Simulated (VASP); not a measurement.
# Vibrations of AlAs: a test of the settings, part 2 of 2

Aim: test the modes of AlAs against the numerical settings. The starting structure is a measured crystal structure from the Crystallography Open Database.

VASP 6.6.1.

Results so far: reference T2 359.0 cm⁻¹.

### 3. Modes with a 5×5×5 mesh

Level of this step: LDA; plane waves and PAW (As, Al) (VASP).

Against step 2 the input has a 5×5×5 mesh.

The input, INCAR:

```
SYSTEM = AlAs
PREC = Accurate
ENCUT = 450
EDIFF = 1E-08
NELM = 100
ISMEAR = 0
SIGMA = 0.03
LREAL = .FALSE.
ALGO = Normal
GGA = CA
NBANDS = 10
LORBIT = 11
LWAVE = .FALSE.
LCHARG = .FALSE.
KPAR = 2
IBRION = 8
LEPSILON = .TRUE.
ISIF = 2
```

The input, POSCAR:

```
AlAs
1.0
    0.0000000000      2.8188019897      2.8188019897
    2.8188019897      0.0000000000      2.8188019897
    2.8188019897      2.8188019897      0.0000000000
As Al
1 1
Direct
    0.7500000000      0.7500000000      0.7500000000
    0.0000000000      0.0000000000      0.0000000000
```

The input, KPOINTS:

```
Automatic mesh
0
Gamma
5 5 5
0 0 0
```

PAW data sets: As and Al (LDA family, release 64).

On the command line:

```console
$ mpirun -np 2 vasp_std
```

The log of the run:

```text
[... set-up lines as in an earlier step ...]
 entering main loop
       N       E                     dE             d eps       ncg     rms          rms(c)
DAV:   1     0.109986727571E+02    0.10999E+02   -0.27702E+03   208   0.531E+02
DAV:   2    -0.100733083486E+02   -0.21072E+02   -0.19655E+02   276   0.851E+01
DAV:   3    -0.108048889522E+02   -0.73158E+00   -0.73087E+00   254   0.173E+01
DAV:   4    -0.108089396443E+02   -0.40507E-02   -0.40503E-02   232   0.149E+00
[...]
DAV:  11    -0.104769788135E+02   -0.15747E-05   -0.31265E-06   222   0.102E-02    0.643E-03
DAV:  12    -0.104769784297E+02    0.38387E-06   -0.15977E-06   222   0.515E-03    0.111E-03
DAV:  13    -0.104769784363E+02   -0.66118E-08   -0.45636E-08   228   0.141E-03
   1 F= -.10476978E+02 E0= -.10476978E+02  d E =-.124410E-10
 Linear response reoptimize wavefunctions to high precision
DAV:   1    -0.104769784342E+02    0.20489E-08   -0.58152E-09   220   0.349E-04
DAV:   2    -0.104769784343E+02   -0.21942E-10   -0.11617E-10   116   0.784E-05
 Linear response G [H, r] |phi>, progress :
  Direction:   1
[...]
RMM:  10    -0.467282875371E-01   -0.90604E-08    0.38101E-10   953   0.570E-06    0.231E-06
 first order change of Fermi-energy   0.21871E-03
 force on displaced ion       1 direction 1 :  -9.423  -0.000  -0.000
 Born effective charge ion    1 direction 1 :  -2.789   0.000   0.000
 Linear response progress:
  Degree of freedom:   2/  2
       N       E                     dE             d eps       ncg     rms          rms(c)
RMM:   1    -0.686801775991E-02   -0.68680E-02    0.24370E-03  1219   0.538E-01
RMM:   2    -0.595115883037E-02    0.91686E-03   -0.71291E-04   835   0.128E-01    0.495E-02
RMM:   3    -0.585997268770E-02    0.91186E-04    0.21817E-05   875   0.242E-02    0.301E-02
RMM:   4    -0.583237015734E-02    0.27603E-04   -0.28277E-05   852   0.204E-02    0.223E-03
[...]
RMM:   8    -0.581984431720E-02    0.10716E-06    0.43211E-09   910   0.369E-05    0.172E-05
RMM:   9    -0.581985585444E-02   -0.11537E-07    0.39886E-08   938   0.144E-05    0.253E-06
RMM:  10    -0.581985156424E-02    0.42902E-08    0.37801E-08   905   0.395E-06    0.705E-07
 first order change of Fermi-energy  -0.76031E-05
 force on displaced ion       2 direction 1 :  -9.429   0.000   0.000
 Born effective charge ion    2 direction 1 :   1.974   0.000   0.000
 Born effective charges drift removed
 Linear response finished
```

Elapsed: 39 s, on 2 MPI ranks of Intel Xeon Platinum 8259CL at 2.50GHz (Skylake/Cascade Lake), shared host; peak memory 0.32 GiB.

OUTCAR, selected parts (step 3):

```text
  Total        0.0198418      0.0198418      0.0198418      0.0000000      0.0000000      0.0000000
  in kB        0.7096875      0.7096875      0.7096875      0.0000000      0.0000000      0.0000000
  external PRESSURE =       0.7096875 kB  Pullay stress =       0.0000000 kB

 POSITION                                       TOTAL-FORCE (eV/Angst)
 -----------------------------------------------------------------------------------
      4.22820      4.22820      4.22820        -0.000000     -0.000000     -0.000000
      0.00000      0.00000      0.00000         0.000000      0.000000      0.000000
 -----------------------------------------------------------------------------------
    total drift:                               -0.000000     -0.000000     -0.000000

 MACROSCOPIC STATIC DIELECTRIC TENSOR (including local field effects in DFT)
 ------------------------------------------------------
          12.960644     0.000000     0.000000
           0.000000    12.960644    -0.000000
          -0.000000    -0.000000    12.960644
 ------------------------------------------------------

 MACROSCOPIC STATIC DIELECTRIC TENSOR IONIC CONTRIBUTION
 ------------------------------------------------------
           2.437187    -0.000000    -0.000000
          -0.000000     2.437187    -0.000000
          -0.000000    -0.000000     2.437187
 ------------------------------------------------------

[... 1 part as in an earlier step ...]

[... 1 further part left out ...]
```

With a 5×5×5 mesh the mode is T2 359.5 cm⁻¹, +0.5 cm⁻¹ from the reference.

### 4. Modes with a cutoff of 240 eV

Against step 2 the input has ENCUT = 240.

INCAR: that of step 3 with these lines changed.

```diff
@@ -2,3 +2,3 @@
 PREC = Accurate
-ENCUT = 450
+ENCUT = 240
 EDIFF = 1E-08
```

POSCAR is that of step 3.

The input, KPOINTS:

```
Automatic mesh
0
Gamma
10 10 10
0 0 0
```

On the command line:

```console
$ mpirun -np 2 vasp_std
```

The log of the run:

```text
[... set-up lines as in an earlier step ...]
 entering main loop
       N       E                     dE             d eps       ncg     rms          rms(c)
DAV:   1     0.358072037936E+01    0.35807E+01   -0.20040E+03   972   0.313E+02
DAV:   2    -0.103731072520E+02   -0.13954E+02   -0.13603E+02  1198   0.661E+01
DAV:   3    -0.108227805979E+02   -0.44967E+00   -0.44916E+00  1126   0.122E+01
DAV:   4    -0.108251175695E+02   -0.23370E-02   -0.23368E-02  1146   0.106E+00
[...]
DAV:  11    -0.105056631633E+02   -0.12251E-05   -0.25720E-06  1138   0.904E-03    0.623E-03
DAV:  12    -0.105056628509E+02    0.31245E-06   -0.16059E-06  1018   0.507E-03    0.147E-03
DAV:  13    -0.105056628556E+02   -0.47414E-08   -0.44610E-08  1090   0.130E-03
   1 F= -.10505663E+02 E0= -.10505663E+02  d E =-.184701E-15
 Linear response reoptimize wavefunctions to high precision
DAV:   1    -0.105056628517E+02    0.39582E-08   -0.56008E-09  1020   0.333E-04
DAV:   2    -0.105056628517E+02   -0.29559E-11   -0.86082E-11   536   0.645E-05
 Linear response G [H, r] |phi>, progress :
  Direction:   1
[...]
RMM:  12    -0.463513681553E-01   -0.17680E-08    0.44950E-08  3274   0.467E-06    0.917E-08
 first order change of Fermi-energy  -0.14824E-01
 force on displaced ion       1 direction 1 :  -9.433  -0.000  -0.000
 Born effective charge ion    1 direction 1 :  -2.146   0.000   0.000
 Linear response progress:
  Degree of freedom:   2/  2
       N       E                     dE             d eps       ncg     rms          rms(c)
RMM:   1    -0.664625324510E-02   -0.66463E-02    0.37651E-03  7749   0.521E-01
RMM:   2    -0.581735651580E-02    0.82890E-03   -0.54377E-04  5367   0.128E-01    0.496E-02
RMM:   3    -0.575295901823E-02    0.64397E-04   -0.20164E-05  5621   0.212E-02    0.300E-02
RMM:   4    -0.572008189201E-02    0.32877E-04   -0.16499E-05  5562   0.204E-02    0.214E-03
[...]
RMM:   9    -0.570932664134E-02    0.10329E-07    0.13026E-08  5998   0.136E-05    0.251E-06
RMM:  10    -0.570933704632E-02   -0.10405E-07    0.69364E-09  5338   0.460E-06    0.314E-07
RMM:  11    -0.570932358604E-02    0.13460E-07    0.11063E-08  3366   0.313E-06    0.769E-08
 first order change of Fermi-energy   0.15075E-01
 force on displaced ion       2 direction 1 :  -9.439  -0.000  -0.000
 Born effective charge ion    2 direction 1 :   2.123   0.000   0.000
 Born effective charges drift removed
 Linear response finished
```

Run time: 62 s. Hardware: 2 MPI ranks; peak memory 0.35 GiB; 2 min of CPU time.

Parts of OUTCAR (step 4):

```text
  Total       -0.0218976     -0.0218976     -0.0218976      0.0000000     -0.0000000      0.0000000
  in kB       -0.7832192     -0.7832192     -0.7832192      0.0000000     -0.0000000      0.0000000
  external PRESSURE =      -0.7832192 kB  Pullay stress =       0.0000000 kB

 POSITION                                       TOTAL-FORCE (eV/Angst)
 -----------------------------------------------------------------------------------
      4.22820      4.22820      4.22820         0.000000      0.000000      0.000000
      0.00000      0.00000      0.00000        -0.000000     -0.000000     -0.000000
 -----------------------------------------------------------------------------------
    total drift:                               -0.000001     -0.000001     -0.000001

 MACROSCOPIC STATIC DIELECTRIC TENSOR (including local field effects in DFT)
 ------------------------------------------------------
           9.636574    -0.000000    -0.000000
           0.000000     9.636574    -0.000000
          -0.000000     0.000000     9.636574
 ------------------------------------------------------

 MACROSCOPIC STATIC DIELECTRIC TENSOR IONIC CONTRIBUTION
 ------------------------------------------------------
           1.954362    -0.000000    -0.000000
          -0.000000     1.954362    -0.000000
          -0.000000    -0.000000     1.954362
 ------------------------------------------------------

[... 1 part as in an earlier step ...]

[... 1 further part left out ...]
```

With a cutoff of 240 eV the mode is T2 359.7 cm⁻¹, +0.7 cm⁻¹ from the reference.

### 5. Modes with a 12×12×12 mesh

Against step 2 the input has a 12×12×12 mesh.

INCAR: that of step 4 with these lines changed.

```diff
@@ -2,3 +2,3 @@
 PREC = Accurate
-ENCUT = 240
+ENCUT = 450
 EDIFF = 1E-08
```

POSCAR is that of step 4.

The input, KPOINTS:

```
Automatic mesh
0
Gamma
12 12 12
0 0 0
```

On the command line:

```console
$ mpirun -np 2 vasp_std
```

The log of the run:

```text
[... set-up lines as in an earlier step ...]
 entering main loop
       N       E                     dE             d eps       ncg     rms          rms(c)
DAV:   1     0.114378853328E+02    0.11438E+02   -0.28123E+03  1464   0.533E+02
DAV:   2    -0.995121492067E+01   -0.21389E+02   -0.20239E+02  1922   0.863E+01
DAV:   3    -0.108291129091E+02   -0.87790E+00   -0.87635E+00  1782   0.180E+01
DAV:   4    -0.108354009037E+02   -0.62880E-02   -0.62875E-02  1740   0.175E+00
[...]
DAV:  11    -0.105159378451E+02   -0.12110E-05   -0.25058E-06  1736   0.942E-03    0.620E-03
DAV:  12    -0.105159375015E+02    0.34351E-06   -0.15298E-06  1550   0.503E-03    0.129E-03
DAV:  13    -0.105159375049E+02   -0.33254E-08   -0.41395E-08  1666   0.136E-03
   1 F= -.10515938E+02 E0= -.10515938E+02  d E =-.297150E-15
 Linear response reoptimize wavefunctions to high precision
DAV:   1    -0.105159375032E+02    0.16508E-08   -0.50193E-09  1580   0.327E-04
DAV:   2    -0.105159375033E+02   -0.48431E-10   -0.87782E-11   820   0.686E-05
 Linear response G [H, r] |phi>, progress :
  Direction:   1
[...]
force on displaced ion       1 direction 1 :  -9.396  -0.000  -0.000
 Born effective charge ion    1 direction 1 :  -2.131   0.000   0.000
 Linear response progress:
  Degree of freedom:   2/  2
       N       E                     dE             d eps       ncg     rms          rms(c)
RMM:   1    -0.701073952674E-02   -0.70107E-02    0.10123E-03 13097   0.539E-01
RMM:   2    -0.592735241923E-02    0.10834E-02   -0.54404E-04  8701   0.132E-01    0.494E-02
RMM:   3    -0.585943629424E-02    0.67916E-04   -0.57780E-06  9271   0.243E-02    0.300E-02
RMM:   4    -0.582803135591E-02    0.31405E-04   -0.15761E-05  9059   0.203E-02    0.219E-03
RMM:   5    -0.582002010786E-02    0.80112E-05   -0.21483E-07  9527   0.288E-03    0.671E-04
RMM:   6    -0.581733888442E-02    0.26812E-05   -0.88682E-08  9514   0.838E-04    0.224E-04
RMM:   7    -0.581693604634E-02    0.40284E-06   -0.26549E-07  9584   0.221E-04    0.412E-05
RMM:   8    -0.581692027339E-02    0.15773E-07   -0.27598E-09  9710   0.411E-05    0.170E-05
RMM:   9    -0.581691912480E-02    0.11486E-08    0.72685E-09  9849   0.201E-05    0.247E-06
 first order change of Fermi-energy  -0.14716E-01
 force on displaced ion       2 direction 1 :  -9.400  -0.000  -0.000
 Born effective charge ion    2 direction 1 :   2.125   0.000   0.000
 Born effective charges drift removed
 Linear response finished
```

Run time: 5.7 min. Hardware: 2 MPI ranks; peak memory 0.74 GiB.

From OUTCAR (step 5):

```text
  Total       -0.0004869     -0.0004869     -0.0004869     -0.0000000     -0.0000000      0.0000000
  in kB       -0.0174166     -0.0174166     -0.0174166     -0.0000000     -0.0000000      0.0000000
  external PRESSURE =      -0.0174166 kB  Pullay stress =       0.0000000 kB

 MACROSCOPIC STATIC DIELECTRIC TENSOR (including local field effects in DFT)
 ------------------------------------------------------
           9.514062    -0.000000     0.000000
          -0.000000     9.514062     0.000000
          -0.000000    -0.000000     9.514062
 ------------------------------------------------------

 MACROSCOPIC STATIC DIELECTRIC TENSOR IONIC CONTRIBUTION
 ------------------------------------------------------
           1.950233     0.000000    -0.000000
           0.000000     1.950233     0.000000
          -0.000000     0.000000     1.950233
 ------------------------------------------------------

[... 2 parts as in an earlier step ...]

[... 1 further part left out ...]
```

With a 12×12×12 mesh the mode is T2 358.9 cm⁻¹, -0.1 cm⁻¹ from the reference.

### 6. Modes with finite displacements

Against step 2 the input has IBRION = 6, NFREE = 2, POTIM = 0.015 and no LEPSILON (also changed: NSW).

INCAR: that of step 5 with these lines changed.

```diff
@@ -15,4 +15,6 @@
 KPAR = 2
-IBRION = 8
-LEPSILON = .TRUE.
+IBRION = 6
+NFREE = 2
+POTIM = 0.015
+NSW = 1
 ISIF = 2
```

POSCAR is that of step 5.

The input, KPOINTS:

```
Automatic mesh
0
Gamma
10 10 10
0 0 0
```

On the command line:

```console
$ mpirun -np 2 vasp_std
```

The log of the run:

```text
[... set-up lines as in an earlier step ...]
 entering main loop
       N       E                     dE             d eps       ncg     rms          rms(c)
[... 13 cycles as in an earlier step ...]
   1 F= -.10515687E+02 E0= -.10515687E+02  d E =-.522969E-15
[...]
2 F= -.10514631E+02 E0= -.10514631E+02  d E =-.205746E-23
[...]
3 F= -.10514631E+02 E0= -.10514631E+02  d E =-.393544E-23
[...]
4 F= -.10514630E+02 E0= -.10514630E+02  d E =-.409175E-23
[...]
5 F= -.10514630E+02 E0= -.10514630E+02  d E =-.210922E-23
 Finite differences progress:
  Degree of freedom:   2/  2
  Displacement:        2/  2
  Total:               4/  4
```

Elapsed: 53 s, on 2 MPI ranks; peak memory 0.44 GiB; 1.7 min of CPU time.

Parts of OUTCAR (step 6):

```text
  Total       -0.0004734      0.0023335      0.0023335      0.0000000      0.1214468      0.0000000
  in kB       -0.0169307      0.0834638      0.0834638      0.0000000      4.3438330      0.0000000
  external PRESSURE =       0.0499990 kB  Pullay stress =       0.0000000 kB

 POSITION                                       TOTAL-FORCE (eV/Angst)
 -----------------------------------------------------------------------------------
      4.22820      4.22820      4.22820        -0.140894      0.000000      0.000000
     -0.01500      0.00000      0.00000         0.140894      0.000000      0.000000
 -----------------------------------------------------------------------------------
    total drift:                                0.000036     -0.000000     -0.000000

  FREE ENERGIE OF THE ION-ELECTRON SYSTEM (eV)
  ---------------------------------------------------
  free  energy   TOTEN  =       -10.5146300703 eV

  energy  without entropy=      -10.5146300703  energy(sigma->0) =      -10.51463007

[... 2 parts as in an earlier step ...]

[... 1 further part left out ...]
[key lines of the parts left out:]
E-fermi :   4.1270
```

The last energy, forces and stress in OUTCAR belong to the last displaced cell, not to that of POSCAR.

With finite displacements the mode is T2 358.9 cm⁻¹, -0.1 cm⁻¹ from the reference.

### 7. Comparison

```csv
run,T2,method,core minutes
reference,359.0,perturbation theory,6.03
a 5×5×5 mesh,359.5,perturbation theory,1.3
a cutoff of 240 eV,359.7,perturbation theory,2.07
a 12×12×12 mesh,358.9,perturbation theory,11.3
finite displacements,358.9,finite displacements,1.77
```

Modes are in cm⁻¹, degenerate ones as one, matched between runs by symmetry and order. A number in brackets counts the listed modes of one symmetry from the lowest. The symmetry labels come from an automatic analysis and can be wrong where levels nearly coincide. Core minutes are wall time times ranks of the run shown, on a shared host.

### 8. What came out

```
T2, reference            : 359.0 cm⁻¹
T2, a 5×5×5 mesh         : 359.5 cm⁻¹
T2, a cutoff of 240 eV   : 359.7 cm⁻¹
T2, a 12×12×12 mesh      : 358.9 cm⁻¹
T2, finite displacements : 358.9 cm⁻¹
```

In words: The largest change comes with a cutoff of 240 eV: +0.7 cm⁻¹ in T2. On finer settings the modes change by up to -0.1 cm⁻¹ in T2 with a 12×12×12 mesh. Other changes move the modes by more: +0.5 cm⁻¹ in T2 with a 5×5×5 mesh and +0.7 cm⁻¹ in T2 with a cutoff of 240 eV. The dielectric constants and Born charges in the logs aren't compared here; at a small gap they can be far off, and in a run without a gap they mean nothing. The frequencies are harmonic, and the splitting of polar modes by their long-range field is left out. Further runs on this material are not shown.

### A fault in the set-up: too coarse a k mesh for the dielectric tensor

The dielectric tensor of the phonon run in step 3 comes from a 5×5×5 mesh. It converges far more slowly with the k mesh than the energy does, because the transitions with the least energy weigh most and often lie in a small part of the zone. VASP doesn't warn of that, so only denser meshes can show it.

The rerun has a denser mesh (without the modes, to save time). Changes to INCAR:

```diff
-IBRION = 8
```

KPOINTS:

```
Automatic mesh
0
Gamma
20 20 20
0 0 0
```

VASP rounds the bands to 12 for these ranks. Before and after:

| run | k mesh | ε∞ xx | wall time |
| --- | --- | --- | --- |
| first run | 5×5×5 | 12.961 | 39 s |
| the same again | 5×5×5 | 12.961 | 16 s |
| test | 8×8×8 | 10.015 | 18 s |
| test | 10×10×10 | 9.632 | 24 s |
| test | 15×15×15 | 9.469 | 67 s |
| rerun | 20×20×20 | 9.458 | 2.4 min |

The last step of the series changes these results by at most 0.011 in ε∞, which is about how well the rerun is converged in this setting. The first run was on 2 MPI ranks of Intel Xeon Platinum 8259CL at 2.50GHz (Skylake/Cascade Lake), shared host. The new runs used another build of VASP 6.6.1, on 8 MPI ranks of AMD EPYC (Zen 3) in a virtual machine, shared host.

The same test was made on these other runs of the study:

| run | quantity | first | rerun | wall time, on various hosts |
| --- | --- | --- | --- | --- |
| LDA phonon run, 10×10×10 mesh (step 4), rerun on 20×20×20 | ε∞ xx | 9.637 | 9.461 | 62 s (2 ranks) → 2.2 min (2 ranks) |
| LDA phonon run, 12×12×12 mesh (step 5), rerun on 24×24×24 | ε∞ xx | 9.514 | 9.458 | 5.7 min (2 ranks) → 4.5 min (8 ranks) |

ε∞ xx goes from 12.961 to 9.458 (-27.0 %). The new values replace the first ones. Whatever else rests on the first run is still printed as it gave it, and may be off too.

[Lines on the potential files, build, host, timing and source positions are cut from VASP's logs without a mark.]

[Logs are printed without paths, hosts, clocks, repeated set-up lines and the standing remarks that a program may print on its own settings, such as how far it seeks lower states.]

[Hosts, paths, dates, database ids (printed as entryN), source tags and the programs' standing remarks are cut or masked in the printed files.]
